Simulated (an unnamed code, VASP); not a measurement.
# Cross-check of CsPbCl3 between VASP and the unnamed code, part 2 of 2

Wanted: the spread between two codes on one cell, functional and k mesh. The cell is taken from a series of runs on this material, whose earlier steps may have relaxed, scaled, displaced or heated it; both programs get it as it stands.

VASP 6.6.1 and the unnamed code.

So far: The starting structure; VASP: dielectric response, PBE.

### 3. The unnamed code: dielectric response, PBE

Level of this step: the unnamed code beside VASP: Kohn-Sham DFT, plane waves, PBE (unnamed code).

The unnamed code runs on its default PAW (the set named soft_2) files.

The same cell, functional and mesh now go to the unnamed code, which takes its cutoff from its data sets.

Input file input.yaml:

```yaml
crystal:
  lattice:
    - [5.605, 0.0, 0.0]
    - [0.0, 5.605, 0.0]
    - [0.0, 0.0, 5.605]
  atoms:
    - { symbol: Cs, position: [0.0, 0.0, 0.0] }
    - { symbol: Pb, position: [0.5, 0.5, 0.5] }
    - { symbol: Cl, position: [0.5, 0.5, 0.0] }
    - { symbol: Cl, position: [0.0, 0.5, 0.5] }
    - { symbol: Cl, position: [0.5, 0.0, 0.5] }
kpoints:
  mp_grid: { grid: [4, 4, 4] }
hamiltonian:
  xc: pbe
scf:
  occupations: { method: fixed }
dielectric: {}
```

On the command line:

```bash
> dft run input.yaml --threads 4 --pin off --max-ram 14745MiB --backend cpu --events-out ev --progress --plain --runs-dir out
```

Numbers of over 12 decimals in the logs are rounded to 6 here.

Output:

```text
Engine: dft, aarch64-unknown-linux-gnu
Pseudopotentials: kind: paw
Pseudopotential: Cs, paw, valence charge 9, recommended cutoff 420 eV (normal), Cs.paw
Pseudopotential: Pb, paw, valence charge 14, recommended cutoff 420 eV (normal), Pb.paw
Pseudopotential: Cl, paw, valence charge 7, recommended cutoff 420 eV (normal), Cl.paw
Functional definition: PBE
  parameter kappa = 0.804
  parameter beta = 0.066725
  exchange = pbe_x(kappa = kappa, mu = beta*pi^2/3)
  correlation = pbe_c(beta = beta)
Crystal: 5 atoms, lattice volume = 176.087 Å³
Basis set: ecut = 420 eV, 3407 PW (Γ), exchange–correlation on 80×80×80 points (8 copies of the dense FFT grid, shifted against one another)
Bands: 27, of which v1, the nominal top of the filled ones, is band 22 counted from 1 (21 counted from 0)
Symmetry: 48 space group operations
k-points: 18 of 64 (irreducible under 8 space group operations, time reversal used)
Non-local potential: Cs, projectors of the file, l = 0: 3, l = 1: 2, l = 2: 2, l = 3: 2
Non-local potential: Pb, projectors of the file, l = 0: 2, l = 1: 2, l = 2: 2, l = 3: 2
Non-local potential: Cl, projectors of the file, l = 0: 2, l = 1: 2, l = 2: 2
PAW form: soft (Blöchl's): semilocal exchange-correlation on the pseudo side does not see the compensation charge
PAW one-centre angular grid: Cs, 194 points (default); XC on 64 Gauss nodes
PAW one-centre angular grid: Pb, 590 points (default); XC on 64 Gauss nodes
PAW one-centre angular grid: Cl, 110 points (default); XC on 64 Gauss nodes
Initial density: superposition of atomic densities (neutral atoms: chi_scale 0, normalization atom), corrected by the library's trained network
Initial wavefunctions: pseudopotential atomic-orbital guess
Functional: x = pbe(κ = 0.804, μ = 0.219515), c = pbe(β = 0.066725)
SCF iter   1: F=—  HF=-20823.255504 eV  |F-HF|=—  |Δ(HF+E_count)|=         —  Δρ=4.92e-4  dr2=5.53e-4  ethr=1.77e-3  ⟨swp⟩=4.9  Hψ=2020  notcnv=0  defer=45
preconditioner: auto → Resta (q_TF=auto, 2.165 Å⁻¹)  ε∞=2.9  [insulator: Δε(μ)=1.936 eV  Ē_g=13.257 eV  n_scr=26 (ndim 8)  ℏωp=18.1 eV  f_vac=0.062  ε∞_Penn≈2.9]
SCF iter   2: F=—  HF=-20823.254516 eV  |F-HF|=—  |Δ(HF+E_count)|=   9.87e-4  Δρ=2.47e-4  dr2=1.22e-4  ethr=1.26e-6  ⟨swp⟩=2.9  Hψ=1200  notcnv=0  defer=52
SCF iter   3: F=—  HF=-20823.254550 eV  |F-HF|=—  |Δ(HF+E_count)|=   3.35e-5  Δρ=8.10e-5  dr2=7.49e-6  ethr=2.76e-7  ⟨swp⟩=2.0  Hψ=862  notcnv=0  defer=52
SCF iter   4: F=—  HF=-20823.254560 eV  |F-HF|=—  |Δ(HF+E_count)|=   9.89e-6  Δρ=3.00e-5  dr2=1.25e-6  ethr=1.70e-8  ⟨swp⟩=2.6  Hψ=879  notcnv=0  defer=42
SCF iter   5: F=—  HF=-20823.254568 eV  |F-HF|=—  |Δ(HF+E_count)|=   8.22e-6  Δρ=3.97e-6  dr2=2.59e-8  ethr=2.85e-9  ⟨swp⟩=2.2  Hψ=783  notcnv=0  defer=28
SCF iter   6: F=—  HF=-20823.254568 eV  |F-HF|=—  |Δ(HF+E_count)|=   7.35e-8  Δρ=5.46e-7  dr2=9.54e-10  ethr=5.89e-11  ⟨swp⟩=2.0  Hψ=856  notcnv=0  defer=28
SCF iter   7: F=-20823.254568 eV  HF=-20823.254568 eV  |F-HF|=7.28e-12  |Δ(HF+E_count)|=   1.29e-9  Δρ=1.84e-7  dr2=7.15e-11  ethr=1.00e-12  ⟨swp⟩=11.4  Hψ=2386  notcnv=0
SCF 1 converged in 7 iterations: F = -20823.254568 eV  dr2 = 7.15e-11
  greatest PAW one-centre occupation: 0.983 electrons in one spin orbital (limit 2), on the Pb atom at site 1 (counted from 0), in its partial waves of l = 2
DFPT response loops at Γ: preconditioner auto → Resta (q_TF=auto, 2.165 Å⁻¹)  ε∞=5.6 (no band partly filled); β = 1.00, the filter's whole step (`scf.mixing.beta` (0.50) is not read by the response loops at its default; to damp them type it under 1.00, their step now; it binds the ground state too); Broyden in place of MSR1
── the response to a field inside a basis, on 10×10×10 k-points: an SCF that follows is theirs, and a resumed run solves both again ──
Bands: 23, of which v1, the nominal top of the filled ones, is band 22 counted from 1 (21 counted from 0)
k-points: 35 of 1000
Initial density: handed on by an earlier stage of this run
Initial wavefunctions: pseudopotential atomic-orbital guess (no wavefunctions were taken with the density)
Eigensolver: Dense (35 Hₖ)
SCF iter   1: F=—  HF=-20823.265947 eV  |F-HF|=—  |Δ(HF+E_count)|=         —  Δρ=3.77e-4  dr2=2.34e-4  ethr=1.00e-1
preconditioner: auto → Resta (q_TF=auto, 2.165 Å⁻¹)  ε∞=3.3  [insulator: Δε(μ)=2.219 eV  Ē_g=11.980 eV  n_scr=26 (ndim 8)  ℏωp=18.1 eV  f_vac=0.062  ε∞_Penn≈3.3]
SCF iter   2: F=—  HF=-20823.265900 eV  |F-HF|=—  |Δ(HF+E_count)|=   4.62e-5  Δρ=1.82e-4  dr2=4.13e-5  ethr=5.32e-7
SCF iter   3: F=—  HF=-20823.265896 eV  |F-HF|=—  |Δ(HF+E_count)|=   4.79e-6  Δρ=3.88e-5  dr2=3.02e-6  ethr=9.39e-8
SCF iter   4: F=—  HF=-20823.265895 eV  |F-HF|=—  |Δ(HF+E_count)|=   2.41e-7  Δρ=6.37e-6  dr2=1.43e-7  ethr=6.87e-9
SCF iter   5: F=-20823.265895 eV  HF=-20823.265895 eV  |F-HF|=1.03e-9  |Δ(HF+E_count)|=   7.29e-9  Δρ=1.74e-6  dr2=9.90e-9  ethr=3.25e-10
SCF 1 converged in 5 iterations: F = -20823.265895 eV  dr2 = 9.90e-9
DFPT response loops at Γ: preconditioner auto → Resta (q_TF=auto, 2.165 Å⁻¹)  ε∞=5.2 (no band partly filled); β = 1.00, the filter's whole step (`scf.mixing.beta` (0.50) is not read by the response loops at its default; to damp them type it under 1.00, their step now; it binds the ground state too); Broyden in place of MSR1
WARN: field response: inside a basis, on 10×10×10 points, no mesh in reach settles it: take ε∞, Z* and everything formed from them with what they may err, as stated (eps_inf_uncertainty, zstar_uncertainty_e), and compare with field_mesh: kpoints on a denser kpoints.mp_grid
SCF converged after 7 iterations
Free energy (F): -20823.254568 eV
Harris-Foulkes:  -20823.254568 eV  (|F-HF|=7.28e-12)
Internal energy: -20823.254568 eV  (E = F + TS)
E sigma→0 (E₀):  -20823.254568 eV
Fermi energy:    4.122135 eV
--- Per-component energies (eV) ---
  E_band       = -234.020621
  E_kinetic    = 913.644677
  E_local      = -2668.271104  (includes V_loc(G=0)·N_el)
  E_nonlocal   = 465.775143
  E_hartree    = 1011.036429
  E_xc         = -718.582135
  E_vxc        = -627.253702  (∫ρ·V_xc dr)
  E_paw        = -17446.658591  (= ΣΔE_a)
  E_vpaw       = -339.988918  (= ΣTr[D̂ρ^β])
  E_aug_tail   = 0.000317  (compensation charges beyond the density's cutoff)
  E_ewald      = -2380.199303
  E_smearing   = -0.000000  (= −TS)
  E_closure    = -0.000000  (closes the sum)
  Σ components = -20823.254568   (vs F -20823.254568, Δ=0.00e0)
--- Band table (eV; the first three rows and the last of 18) ---
  k-point 0: bands = [... 18 lower, 1.4707, 1.5782, 1.5782, 1.5782, 7.4573, 8.3925, 8.3925, 9.3016, ... 1 higher]
  k-point 1: bands = [... 18 lower, 1.4216, 1.5233, 1.5233, 1.6771, 7.9621, 8.7425, 8.7969, 8.9438, ... 1 higher]
  k-point 2: bands = [... 18 lower, 1.3729, 1.4678, 1.4678, 2.4264, 7.1389, 8.7951, 9.3023, 9.4428, ... 1 higher]
  k-point 17: bands = [... 18 lower, 1.8981, 1.8981, 1.8981, 4.1221, 6.0485, 6.0485, 6.0485, 9.2141, ... 1 higher]
--- Dielectric response (ions clamped): 3 representative field directions + reference, inside a basis on a mesh of 1000 k-points (Σ response iterations 12) ---
  ε∞ (high-frequency dielectric tensor):
        3.935175     0.000000    -0.000000
        0.000000     3.935175     0.000000
       -0.000000     0.000000     3.935175
  Born effective charges Z* (e; rows j = field, columns β = displacement):
    site 0:
         1.31891    0.00000    0.00000
        -0.00000    1.31891    0.00000
         0.00000    0.00000    1.31891
    site 1:
         3.92494   -0.00000    0.00000
        -0.00000    3.92494    0.00000
        -0.00000    0.00000    3.92494
    site 2:
        -0.72797   -0.00000    0.00000
         0.00000   -0.72797    0.00000
        -0.00000    0.00000   -3.78790
    site 3:
        -3.78790    0.00000    0.00000
         0.00000   -0.72797    0.00000
        -0.00000    0.00000   -0.72797
    site 4:
        -0.72797    0.00000   -0.00000
        -0.00000   -3.78790    0.00000
         0.00000    0.00000   -0.72797
  Z* charge neutrality: 2.157e-3 e pre-enforcement
  solved inside a basis spanned on kpoints, on 10×10×10 k-points, which do not settle them: ε∞ is read to err by 3.4e-2, Z* by 4.5e-2 e (field_mesh: kpoints solves on kpoints); Z* is corrected for what the basis lacks
```

It took 30 s on 4 threads of Arm Neoverse V1, shared host; peak memory 0.84 GiB.

Reading the cycles: dr2 is the Hartree energy of the density residual (eV), the measure of convergence; HF is the Harris–Foulkes estimate of the energy, which meets the free energy F at convergence.

### 4. Differences

Known differences besides the potentials themselves: fixed occupations in the unnamed code, narrow Gaussian smearing in VASP; VASP's response is taken on the typed mesh, the unnamed code refines its own for the field response alone; the cutoff is 420 eV in the unnamed code and 400 eV in VASP. Total energies have different zeros and are not compared.

Both answers:

| quantity | unnamed code | VASP | difference |
| --- | --- | --- | --- |
| ε∞ xx | 3.94 | 4.60 | -14.42 % |
| ε∞ yy | 3.94 | 4.60 | -14.42 % |
| ε∞ zz | 3.94 | 4.60 | -14.42 % |

### 5. Summary of results

```json
{"difference in ε∞ xx (dielectric response, PBE)": "-14 %"}
```

**Reading.** The difference in ε∞ xx is -14 % (dielectric response, PBE), beyond the 5 % picked in this series as the mark of a large difference. What causes the difference of the dielectric response, PBE pair stays open here. How closely two codes agree says nothing of how well the functional describes the real material.

### A fault in the set-up: too coarse a k mesh for the dielectric tensor

The run discussed here is shown in an earlier part, not in this one.

The dielectric tensor of VASP's dielectric run of CsPbCl3 at PBE comes from a 4×4×4 mesh. It converges far more slowly with the k mesh than the energy does, because the transitions with the least energy weigh most and often lie in a small part of the zone. VASP doesn't warn of that, so only denser meshes can show it.

The rerun has a denser mesh.

KPOINTS:

```
Automatic mesh
0
Gamma
12 12 12
0 0 0
```

VASP rounds the bands to 32 for these ranks. The runs of the test:

| run | k mesh | ε∞ xx |
| --- | --- | --- |
| first run | 4×4×4 | 4.598 |
| the same again | 4×4×4 | 4.598 |
| test | 6×6×6 | 4.091 |
| test | 8×8×8 | 3.977 |
| rerun | 12×12×12 | 3.944 |

The last step of the series changes these results by at most 0.033 in ε∞, which is about how well the rerun is converged in this setting. The first run was on 2 MPI ranks of Intel Xeon Platinum 8259CL at 2.50GHz (Skylake/Cascade Lake), shared host. The new runs used another build of VASP 6.6.1, on 16 MPI ranks of AMD EPYC (Zen 3) in a virtual machine, shared host.

ε∞ xx goes from 4.598 to 3.944 (-14.2 %). These values supersede the first ones. Other numbers and conclusions above still rest on the first settings, and may be off too.

Beside the unnamed code, whose run is unchanged and keeps its own mesh (differences are the unnamed code less VASP):

| quantity | unnamed code | VASP, first | VASP, rerun | difference, first | difference, rerun |
| --- | --- | --- | --- | --- | --- |
| ε∞ xx | 3.935 | 4.598 | 3.944 | -0.663 | -0.009 |

The rerun lies closer to the unnamed code, so VASP's set-up was at least part of the first difference there.

[Lines on the potential files, build, host, timing and source positions are cut from VASP's logs without a mark.]

[Logs are printed without paths, hosts, clocks, repeated set-up lines and the standing remarks that a program may print on its own settings, such as how far it seeks lower states.]

[Hosts, paths, dates, database ids (printed as entryN), source tags and the programs' standing remarks are cut or masked in the printed files.]
